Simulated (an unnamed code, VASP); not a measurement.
## TiTe2 in two plane-wave programs

One calculation is typed for both programs; each brings its own data sets. How far apart do they land? Of the first pair: The structure shown is the start of the unnamed-code relaxation below; VASP solves that cell, so the two are compared at the walk's first step.

Calculated with the unnamed code; plane waves, with VASP 6.6.1 beside it; LDA.

## Step 1: The starting structure

The cell holds 3 atoms: 1 Ti and 2 Te. Cell: a = 3.730 Å, b = 3.730 Å, c = 30.424 Å, α = 90.0°, β = 90.0°, γ = 120.0°. It derives from TiTe2. Vacuum lies along c. The height across the vacuum is the one that the program set for its solve, not the one typed.

Structure file:

```cif
data_structure
_symmetry_space_group_name_H-M 'P 1'
_symmetry_Int_Tables_number 1
_cell_length_a 3.7300
_cell_length_b 3.7300
_cell_length_c 30.4240
_cell_angle_alpha 90.000
_cell_angle_beta 90.000
_cell_angle_gamma 120.000
_cell_volume 366.58
loop_
_atom_site_label
_atom_site_type_symbol
_atom_site_fract_x
_atom_site_fract_y
_atom_site_fract_z
_atom_site_occupancy
Ti1 Ti 0.00000 0.00000 0.32869 1
Te2 Te 0.33333 0.66667 0.38312 1
Te3 Te 0.66667 0.33333 0.27426 1
```

## Step 2: unnamed code: relaxation, LDA

The unnamed code runs on its PAW soft_1 files.

The two programs are compared at the cell with which this relaxation starts, whose forces are those of its first step.

File input.yaml:

```yaml
crystal:
  lattice:
    - [3.73, 0.0, 0.0]
    - [-1.865, 3.23027, 0.0]
    - [0.0, 0.0, 20.0]
  atoms:
    - { symbol: Ti, position: [0.0, 0.0, 0.5] }
    - { symbol: Te, position: [0.333333, 0.666667, 0.5828] }
    - { symbol: Te, position: [0.666667, 0.333333, 0.4172] }
  periodic: [true, true, false]
kpoints:
  mp_grid: { grid: [15, 15, 1] }
hamiltonian:
  xc: lda
  pseudopotentials: { kind: paw, paw: { folder: soft_1 }, xc_functional: pbe }
scf:
  occupations: { method: gaussian, width: 0.1 }
output:
  forces: true
  stress: true
  eigenvalues: true
  write_density: true
  write_potential: true
  elf: true
  volumetric_format: npy
relax:
  adjacent_minimum: "off"
  f_tol: 0.005
  max_steps: 80
  cell: { stress_2d_tol: 0.02 }
```

Started as:

```console
dft run input.yaml --threads 4 --pin off --max-ram 16384MiB --backend cpu --events-out ev --progress --plain --runs-dir out
```

Numbers of over 12 decimals in the logs are rounded to 6 here.

Output:

```text
Warning: crystal.periodic: the lattice vector that does not repeat stood 0.000° off the slab's normal, 20.000 Å along it as the deck builds it. The run solves the slab on a vector along the normal, 30.424 Å long, with every atom where it was (on the deck's vector they left 16.69 Å outside them, and the widest stretch free of ions among them is 1.66 Å). A fractional position that the run reports is one of the run's ce [...]
Warning: the atoms were moved onto the symmetric positions of the space group found under crystal.symmetry.tolerance 1.0e-5 (fractional; no operation is sought that the atoms, as they stand in a round, miss by more than twice it, and no atom is moved by as much as it), and the run uses the moved positions. Before a round's move an operation carried an atom to 3.73e-6 Å from where it should land, the largest such dist [...]
[...]
SCF iter   2: F=—  HF=-16106.795118 eV  |F-HF|=—  |Δ(HF+E_count)|=   3.94e-5  Δρ=2.24e-4  dr2=7.39e-4  ethr=6.38e-7  ⟨swp⟩=4.0  Hψ=1583  notcnv=0  recentre
SCF iter   3: F=—  HF=-16106.795047 eV  |F-HF|=—  |Δ(HF+E_count)|=   7.18e-5  Δρ=1.86e-5  dr2=2.93e-6  ethr=6.38e-7  ⟨swp⟩=3.0  Hψ=1267  notcnv=0
SCF iter   4: F=—  HF=-16106.795114 eV  |F-HF|=—  |Δ(HF+E_count)|=   6.72e-5  Δρ=5.83e-6  dr2=1.89e-7  ethr=6.66e-9  ⟨swp⟩=3.7  Hψ=1692  notcnv=0
iter 5 did not close the SCF: its close was put off until two iterations running show no level that it waits for move by more than its bar (scf_convergence_deferred on its scf_iter line)
SCF iter   5: F=-16106.795114 eV  HF=-16106.795114 eV  |F-HF|=2.35e-8  |Δ(HF+E_count)|=   7.41e-9  Δρ=1.27e-6  dr2=3.44e-9  ethr=3.06e-11  ⟨swp⟩=16.1  Hψ=8200  notcnv=0
SCF iter   6: F=-16106.795114 eV  HF=-16106.795114 eV  |F-HF|=2.75e-10  |Δ(HF+E_count)|=   2.36e-8  Δρ=3.77e-7  dr2=5.51e-10  ethr=7.81e-12  ⟨swp⟩=9.5  Hψ=5294  notcnv=0
SCF 5 converged in 6 iterations: F = -16106.795114 eV  dr2 = 5.51e-10
relax step   5: F+E_penalty+E_count = -16106.79511380 eV  Δ(F+E_penalty+E_count) = -2.092e-4 eV  max|allowed force component| = 8.645e-4 eV/Å  Δτ_max = 0.0033 Å  P = +0.003 N/m  Ω = 346.419 Å³  energy of the carried Pulay correction = +1.248e-3 eV  fix = [c, alpha, beta]  reactions: c +0.000 N/m  (6 SCF iters, dr2 threshold 1.35e-8 eV, accepted)
Initial wavefunctions: pseudopotential atomic-orbital guess (no wavefunctions were taken with the density)
iter 1 solved again at ethr=1.09e-7 eV; its pass at ethr=3.10e-3 eV (dr2=4.78e-5 eV) is discarded
SCF iter   1: F=—  HF=-16106.793820 eV  |F-HF|=—  |Δ(HF+E_count)|=         —  Δρ=3.60e-5  dr2=8.53e-7  ethr=1.09e-7  ⟨swp⟩=7.6  Hψ=8460  notcnv=0
preconditioner: auto → LDOS  [insulator: Δε(μ)=0.136 eV  Ē_g=6.455 eV  σ=0.100 eV  W_gap=0.51  n_scr=18 (ndim 8)  ℏωp=8.0 eV  f_vac=0.749  D(μ)=1.26/eV (n_scr^D=6)  ε∞_Penn≈2.5  β→1.0]
SCF iter   2: F=—  HF=-16106.793888 eV  |F-HF|=—  |Δ(HF+E_count)|=   6.72e-5  Δρ=9.02e-6  dr2=2.78e-7  ethr=1.94e-9  ⟨swp⟩=3.2  Hψ=1547  notcnv=0
SCF iter   3: F=—  HF=-16106.793887 eV  |F-HF|=—  |Δ(HF+E_count)|=   1.07e-7  Δρ=3.71e-6  dr2=1.85e-7  ethr=6.31e-10  ⟨swp⟩=3.0  Hψ=1508  notcnv=0
SCF iter   4: F=—  HF=-16106.793887 eV  |F-HF|=—  |Δ(HF+E_count)|=   2.25e-8  Δρ=1.01e-6  dr2=2.22e-9  ethr=4.21e-10  ⟨swp⟩=3.0  Hψ=1111  notcnv=0
SCF iter   5: F=—  HF=-16106.793887 eV  |F-HF|=—  |Δ(HF+E_count)|=  5.26e-10  Δρ=1.99e-7  dr2=3.58e-10  ethr=5.05e-12  ⟨swp⟩=4.4  Hψ=2028  notcnv=0
SCF iter   6: F=—  HF=-16106.793887 eV  |F-HF|=—  |Δ(HF+E_count)|=  7.46e-11  Δρ=3.45e-8  dr2=3.14e-12  ethr=1.00e-12  ⟨swp⟩=2.5  Hψ=977  notcnv=0
SCF iter   7: F=-16106.793887 eV  HF=-16106.793887 eV  |F-HF|=5.82e-11  |Δ(HF+E_count)|=  1.46e-11  Δρ=1.22e-8  dr2=6.70e-13  ethr=1.00e-12  ⟨swp⟩=13.6  Hψ=4978  notcnv=0
SCF 6 converged in 7 iterations: F = -16106.793887 eV  dr2 = 6.70e-13
relax step   6: F+E_penalty+E_count = -16106.79388743 eV  Δ(F+E_penalty+E_count) = +1.226e-3 eV  max|allowed force component| = 9.475e-4 eV/Å  Δτ_max = 0.0000 Å  P = +0.000 N/m  Ω = 346.419 Å³  fix = [c, alpha, beta]  reactions: c +0.000 N/m  stress off target by 2.96e-4 N/m on what of the cell is left free  SCF on the basis re-selected at this cell (its energy is not comparable with the rows above)  (7 SCF iters)
basis re-selected at this cell: Δ(F+E_penalty+E_count) = +1.226e-3 eV, ΔP = -0.002 N/m vs the last step (what re-selecting the basis moved, of the pressure what is left beyond the Pulay correction that the steps carried, after the strain that the cell walked since its last selection, with what the two solves' SCF thresholds leave and, on support functions, any second-order correction that the steps lacked; it is no m [...]
WARN: The output density's exchange-correlation potential varies sharply where the density is thin. Do not read a vacuum level from v_tot or v_xc, or from such a field of the output density. On a cell that repeats whose density bears no net charge and no dipole along the vacuum's axis use v_es (v_loc + v_h of the components); under efield.dipole_correction with no amplitude use v_es + v_field, which holds any externa [...]
SCF converged after 7 iterations
Free energy (F): -16106.793887 eV
Harris-Foulkes:  -16106.793887 eV  (|F-HF|=5.82e-11)
Internal energy: -16106.787612 eV  (E = F + TS)
E sigma→0 (E₀):  -16106.790750 eV
Entropy (-TS):   -0.006276 eV (-2.092 meV/atom)
Fermi energy:    -4.964158 eV
--- Per-component energies (eV) ---
  E_band       = -1332.727660
  E_kinetic    = 629.105879
  E_local      = -93286.883985  (includes V_loc(G=0)·N_el)
  E_nonlocal   = 209.571955
  E_hartree    = 46220.369201
  E_xc         = -359.663625
  E_vxc        = -350.912348  (∫ρ·V_xc dr)
  E_paw        = -10033.124975  (= ΣΔE_a)
  E_vpaw       = -974.347578  (= ΣTr[D̂ρ^β])
  E_aug_tail   = 0.000052  (compensation charges beyond the density's cutoff)
  E_ewald      = 40512.154651
  E_core_change = 1.683235  (= ΣΔE_core)
  E_smearing   = -0.006276  (= −TS)
  E_closure    = 0.000000  (closes the sum)
  Σ components = -16106.793887   (vs F -16106.793887, Δ=0.00e0)
--- Forces (eV/Å), atoms counted from 1 ---
  atom   1  Ti     0.00000000     0.00000000     0.00000000
  atom   2  Te    -0.00000000     0.00000000     0.00094754
  atom   3  Te     0.00000000    -0.00000000    -0.00094754
  max |Σ_I F_I| component: 2.76e-25 eV/Å
--- 2D stress c σ (N/m, compression-positive) ---
        0.000296       0.000000       0.000000
        0.000000       0.000296       0.000000
        0.000000       0.000000       0.000000
  P = ½ c Tr σ = 0.0003 N/m
--- Band table (eV; the first three rows and the last of 27) ---
  k-point 0: bands = ["-61.6704", "-41.3632", "-41.3632", "-41.3582", "-41.3582", "-41.3096", "-41.3096", "-41.3084", "-41.3084", "-41.2892", "-41.2878", "-38.2391", "-38.2246", "-38.2246", "-17.4535", "-16.5975", "-9.5456", "-6.6818", "-6.3777", "-6.3777", "-4.6066", "-4.5049", "-4.5049", "-3.4922", "-3.4922", "-1.2239", "-1.2239"]
  k-point 1: bands = ["-61.6702", "-41.3629", "-41.3625", "-41.3585", "-41.3576", "-41.3101", "-41.3101", "-41.3085", "-41.3082", "-41.2889", "-41.2875", "-38.2378", "-38.2279", "-38.2253", "-17.3973", "-16.5591", "-9.4821", "-6.9262", "-6.3680", "-6.2129", "-4.8073", "-4.6467", "-4.5821", "-3.5960", "-3.4083", "-1.5937", "-1.3104"]
  k-point 2: bands = ["-61.6695", "-41.3623", "-41.3605", "-41.3592", "-41.3558", "-41.3114", "-41.3109", "-41.3089", "-41.3079", "-41.2880", "-41.2865", "-38.2376", "-38.2337", "-38.2271", "-17.2319", "-16.4467", "-9.2959", "-7.3317", "-6.3500", "-6.0818", "-5.5753", "-4.9358", "-4.6297", "-3.6707", "-3.2921", "-2.2154", "-1.4900"]
  k-point 26: bands = ["-61.6645", "-41.3588", "-41.3506", "-41.3506", "-41.3498", "-41.3155", "-41.3155", "-41.3139", "-41.3105", "-41.2800", "-41.2800", "-38.2752", "-38.2752", "-38.2051", "-15.3127", "-15.3127", "-9.0756", "-8.9009", "-8.9009", "-7.9338", "-7.0130", "-7.0130", "-3.7642", "-3.6999", "-3.6999", "-2.3094", "-2.3094"]
--- Relaxed structure (5 steps of the walk, 5 accepted, 1 SCFs on fresh bases) ---
  F+E_penalty+E_count = -16106.79388743 eV   max|allowed force component| = 9.475e-4 eV/Å   (the final SCF, on the basis selected at the relaxed cell)
  cell:  # Å, volume = 346.4192 Å³
    - [3.625998, 0, 0]
    - [-1.812999, 3.140206, 0]
    - [0, 0, 30.424]
  atoms:
    - { symbol: Ti, position: [0, 0, 0.328688] }
    - { symbol: Te, position: [0.333333, 0.666667, 0.385789] }
    - { symbol: Te, position: [0.666667, 0.333333, 0.271586] }
```

Elapsed: 32 s, on 4 threads of Arm Neoverse V2, shared host; peak memory 0.73 GiB.

The column dr2 measures how far the density is from self-consistency, as an energy; F and HF (Harris–Foulkes) agree once it is small.

## Step 3: VASP: single point, LDA, start cell, pair 1

The same cell, functional (in two slightly different forms), mesh and smearing now go to VASP, with its own data sets.

Lines of VASP's logs that name or quote its potential files are left out.

File INCAR:

```
SYSTEM = TiTe2
PREC = Accurate
ENCUT = 400
EDIFF = 1E-06
NELM = 120
ISMEAR = 0
SIGMA = 0.1
LREAL = .FALSE.
ALGO = Normal
GGA = PW92
NBANDS = 18
LASPH = .TRUE.
LORBIT = 11
LWAVE = .FALSE.
LCHARG = .FALSE.
ISIF = 2
LDIPOL = .TRUE.
IDIPOL = 3
DIPOL = 0.5 0.5 0.329
LVHAR = .TRUE.
GGA_COMPAT = .FALSE.
NELMDL = -8
KPAR = 2
```

File POSCAR:

```
TiTe2
1.0
    3.7299970000      0.0000000000      0.0000000000
   -1.8649990000      3.2302720000      0.0000000000
    0.0000000000      0.0000000000     30.4240000000
Ti Te
1 2
Direct
    0.0000000000      0.0000000000      0.3286878780
    0.3333333333      0.6666666667      0.3831185906
    0.6666666667      0.3333333333      0.2742571654
```

File KPOINTS:

```
Automatic mesh
0
Gamma
15 15 1
0 0 0
```

PAW data sets: Ti_sv and Te (LDA family, release 64).

Started as:

```console
mpirun -np 2 vasp_std
```

Output:

```text
[banner, memory and clock lines left out]
running    2 mpi-ranks, on    1 nodes
 distrk:  each k-point on    1 cores,    2 groups
 distr:  one band on    1 cores,    1 groups

 POSCAR found type information on POSCAR TiTe
 POSCAR found :  2 types and       3 ions
|                                                                             |
|               ----> ADVICE to this user running VASP <----                  |
|                                                                             |
|     You enforced a specific xc type in the INCAR file but a different       |
|     [... a line on the potential file left out ...]
|     I HOPE YOU KNOW WHAT YOU ARE DOING!                                     |
|                                                                             |

 LDA part: xc-table for (Slater(with rela. corr.)+PW92), standard interpolation
 POSCAR, INCAR and KPOINTS ok, starting setup
 FFT: planning ... GRIDC
 FFT: planning ... GRID_SOFT
 FFT: planning ... GRID
 WAVECAR not read
 entering main loop
       N       E                     dE             d eps       ncg     rms          rms(c)
DAV:   1     0.139186354340E+03    0.13919E+03   -0.93052E+03  1188   0.803E+02
DAV:   2    -0.216957553968E+01   -0.14136E+03   -0.13926E+03  1328   0.212E+02
DAV:   3    -0.191998594793E+02   -0.17030E+02   -0.16948E+02  1802   0.668E+01
DAV:   4    -0.201230941109E+02   -0.92323E+00   -0.91946E+00  1320   0.153E+01
DAV:   5    -0.202006477784E+02   -0.77554E-01   -0.77527E-01  1528   0.359E+00
DAV:   6    -0.202013583284E+02   -0.71055E-03   -0.71050E-03  1372   0.422E-01
DAV:   7    -0.202013784572E+02   -0.20129E-04   -0.20128E-04  1512   0.631E-02
DAV:   8    -0.202013786321E+02   -0.17482E-06   -0.17491E-06  1356   0.668E-03    0.122E+01
DAV:   9    -0.199939807943E+02    0.20740E+00   -0.33288E+01  1206   0.389E+01    0.144E+01
DAV:  10    -0.185191998460E+02    0.14748E+01   -0.36103E+01  1248   0.362E+01    0.633E+00
DAV:  11    -0.181004301914E+02    0.41877E+00   -0.13760E+00  1110   0.850E+00    0.246E+00
DAV:  12    -0.180257390394E+02    0.74691E-01   -0.71962E-01  1384   0.551E+00    0.123E+00
DAV:  13    -0.180199650658E+02    0.57740E-02   -0.87627E-02  1152   0.262E+00    0.497E-01
DAV:  14    -0.180189896820E+02    0.97538E-03   -0.15195E-02  1102   0.989E-01    0.195E-01
[...]
DAV:  20    -0.180195811903E+02   -0.89942E-04   -0.47117E-06  1150   0.821E-03    0.157E-02
DAV:  21    -0.180196651499E+02   -0.83960E-04   -0.94935E-06   958   0.170E-02    0.323E-03
DAV:  22    -0.180196942758E+02   -0.29126E-04   -0.14142E-06  1028   0.434E-03    0.405E-03
DAV:  23    -0.180197131201E+02   -0.18844E-04   -0.88433E-07   904   0.391E-03    0.271E-03
DAV:  24    -0.180197146969E+02   -0.15769E-05   -0.94785E-08   852   0.159E-03    0.218E-03
DAV:  25    -0.180197201079E+02   -0.54110E-05   -0.23339E-07   792   0.183E-03    0.882E-04
DAV:  26    -0.180197217378E+02   -0.16299E-05   -0.55139E-08   712   0.118E-03    0.127E-03
DAV:  27    -0.180197226189E+02   -0.88109E-06   -0.11698E-08   602   0.569E-04
   1 F= -.18019723E+02 E0= -.18016985E+02  d E =-.547518E-02
```

From OUTCAR (step 3):

```text
ion  position               nearest neighbor table
   1  0.000  0.000  0.329-   3 2.72   2 2.72   3 2.72   2 2.72   3 2.72   2 2.72
   2  0.333  0.667  0.383-   1 2.72   1 2.72   1 2.72
   3  0.667  0.333  0.274-   1 2.72   1 2.72   1 2.72

  LATTYP: Found a hexagonal cell.
 ALAT       =     3.7299970000
 C/A-ratio  =     8.1565749249

 Subroutine GETGRP returns: Found 12 space group operations
 (whereof  6 operations were pure point group operations)

The static configuration has the point symmetry C_3v.
 The point group associated with its full space group is D_3d.

 Found     27 irreducible k-points:

   k-points           NKPTS =     27   k-points in BZ     NKDIM =     27   number of bands    NBANDS=     18

   dimension x,y,z NGX =    24 NGY =   24 NGZ =  200
   dimension x,y,z NGXF=    48 NGYF=   48 NGZF=  400

   ENCUT  =  400.0 eV  29.40 Ry    5.42 a.u.   6.08  6.08 49.61*2*pi/ulx,y,z

   NELECT =      24.0000    total number of electrons

 k-points in reciprocal lattice and weights: Automatic mesh
   0.00000000  0.00000000  0.00000000       0.004
   0.06666667 -0.00000000  0.00000000       0.027
   0.13333333 -0.00000000  0.00000000       0.027
   0.20000000 -0.00000000  0.00000000       0.027
   0.26666667 -0.00000000  0.00000000       0.027
   0.33333333 -0.00000000  0.00000000       0.027
   0.40000000 -0.00000000  0.00000000       0.027
   0.46666667 -0.00000000  0.00000000       0.027
   0.06666667  0.06666667  0.00000000       0.027
[...]
0.33333333  0.26666667  0.00000000       0.053
   0.33333333  0.33333333  0.00000000       0.009

 dipolmoment           0.000000      0.000000      0.000005 electrons x Angstroem

 average (electrostatic) potential at core
       1 -83.9229       2 -97.3029       3 -97.3029

 E-fermi :  -2.5761

 k-point     1 :       0.0000    0.0000    0.0000
  band No.  band energies     occupation
    ...
      6     -13.7972      2.00000
      7      -6.8733      2.00000
      8      -4.2900      2.00000
      9      -4.2900      2.00000
     10      -3.8333      2.00000
     11      -2.2205      0.00000
     12      -2.2205      0.00000
     13      -2.0018      0.00000
     14      -1.3985      0.00000
     15      -1.3985      0.00000
    ...

 k-point     2 :       0.0667   -0.0000    0.0000
  band No.  band energies     occupation
    ...
      6     -13.7664      2.00000
      7      -6.8156      2.00000
      8      -4.5607      2.00000
      9      -4.2787      2.00000
     10      -3.6229      2.00000
     11      -2.5044      0.31079
     12      -2.3831      0.00636
     13      -2.0796      0.00000
     14      -1.3750      0.00000
     15      -1.2837      0.00000
    ...

 k-point     3 :       0.1333   -0.0000    0.0000
  band No.  band energies     occupation
    ...
      8      -5.0013      2.00000
      9      -4.2522      2.00000
     10      -3.4373      2.00000
     11      -3.2502      2.00000
     12      -2.6942      1.90535
     13      -2.1609      0.00000
     14      -1.3145      0.00000
     15      -1.1207      0.00000
     16       0.1770      0.00000
     17       0.8612      0.00000
    ...

  Total       -0.7286780     -0.7286779      0.9956091      0.0000001      0.0000000      0.0000000
  in kB       -3.1848014     -3.1848011      4.3514654      0.0000005      0.0000000      0.0000000
  external PRESSURE =      -0.6727124 kB  Pullay stress =       0.0000000 kB

  energy-cutoff  :      400.00
  volume of cell :      366.58
      direct lattice vectors                 reciprocal lattice vectors
     3.729997000  0.000000000  0.000000000     0.268096730  0.154785769  0.000000000
    -1.864999000  3.230272000  0.000000000     0.000000000  0.309571454  0.000000000
     0.000000000  0.000000000 30.424000000     0.000000000  0.000000000  0.032868788

 POSITION                                       TOTAL-FORCE (eV/Angst)
 -----------------------------------------------------------------------------------
      0.00000      0.00000     10.00000        -0.000000      0.000000      0.000000
     -0.00000      2.15351     11.65600         0.000000     -0.000000      0.322926
      1.86500      1.07676      8.34400        -0.000000     -0.000000     -0.322926
 -----------------------------------------------------------------------------------
    total drift:                                0.000000     -0.000000      0.000045

  FREE ENERGIE OF THE ION-ELECTRON SYSTEM (eV)
  ---------------------------------------------------
  free  energy   TOTEN  =       -18.0197226189 eV

  energy  without entropy=      -18.0142474400  energy(sigma->0) =      -18.01698503

 vacuum level on the upper side and lower side of the slab         2.565         2.565

 total charge
# of ion       s       p       d       tot
------------------------------------------
    1        2.179   6.142   1.926  10.247
    2        1.387   2.034   0.039   3.461
    3        1.387   2.034   0.039   3.461
--------------------------------------------------
tot          4.953  10.211   2.005  17.169

[... 3 further parts left out ...]
```

The run ends at a pressure of -0.07 GPa, with forces up to 0.32 eV/Å.

## Step 4: Differences

Known differences besides the potentials themselves: the unnamed code cuts the interaction across the vacuum, VASP repeats the sheet with a dipole correction (LDIPOL); the data sets hold 44 valence electrons in the unnamed code (on its PAW soft_1 files) and 24 in VASP; VASP's log shows a relativistic correction to its local exchange, the unnamed code's none; the unnamed code takes its cutoff from its data sets, VASP runs at 400 eV. Total energies have different zeros and are not compared.

Forces (eV/Å; atoms numbered as in POSCAR):

```csv
atom,"unnamed code x, y, z","VASP x, y, z"
Ti1,"0.000, 0.000, 0.000","0.000, 0.000, 0.000"
Te2,"0.000, 0.000, 0.295","0.000, 0.000, 0.323"
Te3,"0.000, 0.000, -0.295","0.000, 0.000, -0.323"
```

The forces differ by 13 meV/Å r.m.s., which is 8.8 % of the r.m.s. force of 0.152 eV/Å (both taken over all components). Where the cell holds vacuum, a pressure given here is an average over it and none of the material.

## Step 5: Other set-ups

Further runs change the set-up of one program: the unnamed code's method, potentials or start, or VASP's data sets, cutoff or form of LDA. The table gives that difference for each run.

```csv
run,r.m.s. force difference (meV/Å)
as above,13
VASP with the data sets Ti and Te_sv_GW and a cutoff of 520 eV,20
```

## Step 6: unnamed code: relaxation, LDA

This run makes the geometry at which the two programs are then compared.

The structure compared here is the end of the unnamed-code relaxation.

This is the run of step 2 again, met here at its other cell.

[end of part 1 of 2]

[Lines on the potential files, build, host, timing and source positions are cut from VASP's logs without a mark.]

[Logs are printed without paths, hosts, clocks, repeated set-up lines and the standing remarks that a program may print on its own settings, such as how far it seeks lower states.]

[Hosts, paths, dates, database ids (printed as entryN), source tags and the programs' standing remarks are cut or masked in the printed files.]
